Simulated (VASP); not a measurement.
The system is BeCr3.

```xyz
4
Lattice="3.5112 0.0000 0.0000 0.0000 3.5112 0.0000 0.0000 0.0000 3.5112" Properties=species:S:1:pos:R:3 pbc="T T T"
Cr    1.7556    1.7556    0.0000
Cr    1.7556    0.0000    1.7556
Cr    0.0000    1.7556    1.7556
Be    0.0000    0.0000    0.0000
```

The cell comes from a database or a generator and needn't be the stable form of this composition.

| Item | Value |
| --- | --- |
| Program | VASP 6.6.1 |
| Task | relaxation of cell and atoms |
| Functional | PBEsol |
| Potentials or basis | VASP PAW PBE potentials, release 64 (Cr_pv, Be) |
| Cutoff | 600 eV |
| k mesh | 6 × 6 × 6 |
| Occupations | fermi-dirac, width 0.05 eV |
| Spin | collinear spin, ferromagnetic start |
| Starting moments | [3.0, 3.0, 3.0, 0.0] μB |
| Hubbard terms | Cr d U = 6 eV |

At the start: pressure 64.0 GPa; volume 10.82 Å³/atom.

Problem. Where does the relaxation end?

Solution. Over 3 steps the energy falls by 972.3 meV/atom and the volume is 17.18 Å³/atom (+58.8 %); space group Pm-3m (No. 221, to 0.05 Å); moment 13.98 μB per cell.

Step by step:
```csv
step,energy change (eV),largest force (eV/Å),pressure (GPa),volume (Å³)
1,0.0000,0.0000,63.96,43.29
2,-3.7308,0.0000,-5.87,76.39
3,-3.8893,0.0000,-0.09,68.74
```

Final structure:
```
Cr Be
1.0
     4.09639    0.00000    0.00000
     0.00000    4.09639    0.00000
     0.00000    0.00000    4.09639
Cr Be
3 1
Direct
  0.50000 0.50000 0.00000
  0.50000 0.00000 0.50000
  0.00000 0.50000 0.50000
  0.00000 0.00000 0.00000
```

Caveat: the electronic state changed during the relaxation; the volume moved by over 15 % at a fixed basis, so the end points are rough; the PAW data sets were made with another functional, which shifts forces and pressure a little; the U is typed as a test and isn't derived for this compound.

The PBEsol+U cell relaxation behind this (4 atoms in its input) needed 78 s (wall time) on one MPI rank of Intel Xeon 6975P-C (Granite Rapids). Launch command: `mpirun -np 1 vasp_std > vasp.out`. The host was shared with other jobs.

Refining the calculation:

The output of the VASP run above holds a warning:

```
Your highest band is occupied at some k-points! Unless you are
performing a calculation for an insulator or semiconductor, without
unoccupied bands, you have included TOO FEW BANDS!! Please increase
the parameter NBANDS in file INCAR to ensure that the highest band
is unoccupied at all k-points. It is always recommended to include
a few unoccupied bands to accelerate the convergence of
molecular-dynamics runs (even for insulators or semiconductors),
since the presence of unoccupied bands improves wavefunction
prediction and helps to suppress 'band-crossings'.
```

With 28 bands the highest one wasn't always empty. A run without an empty band can't tell whether further states should be occupied, and if they should, its results are off.

The run was repeated with this line in the INCAR, and nothing else changed:

```
NBANDS = 40
```

The warning no longer appears.

|  | first run | second run |
| --- | --- | --- |
| relaxed volume per atom (Å³) | 17.18 | 17.18 |
| relaxed length of the first cell vector (Å) | 4.096 | 4.096 |
| size of the cell's net moment (μB) | 13.98 | 13.98 |

Here the values hardly move, which could only be known by checking.

Both runs used VASP 6.6.1, the later one in a build with local bug fixes. The second took 190 s on one core of an Intel Xeon Platinum 8375C, on a shared host.
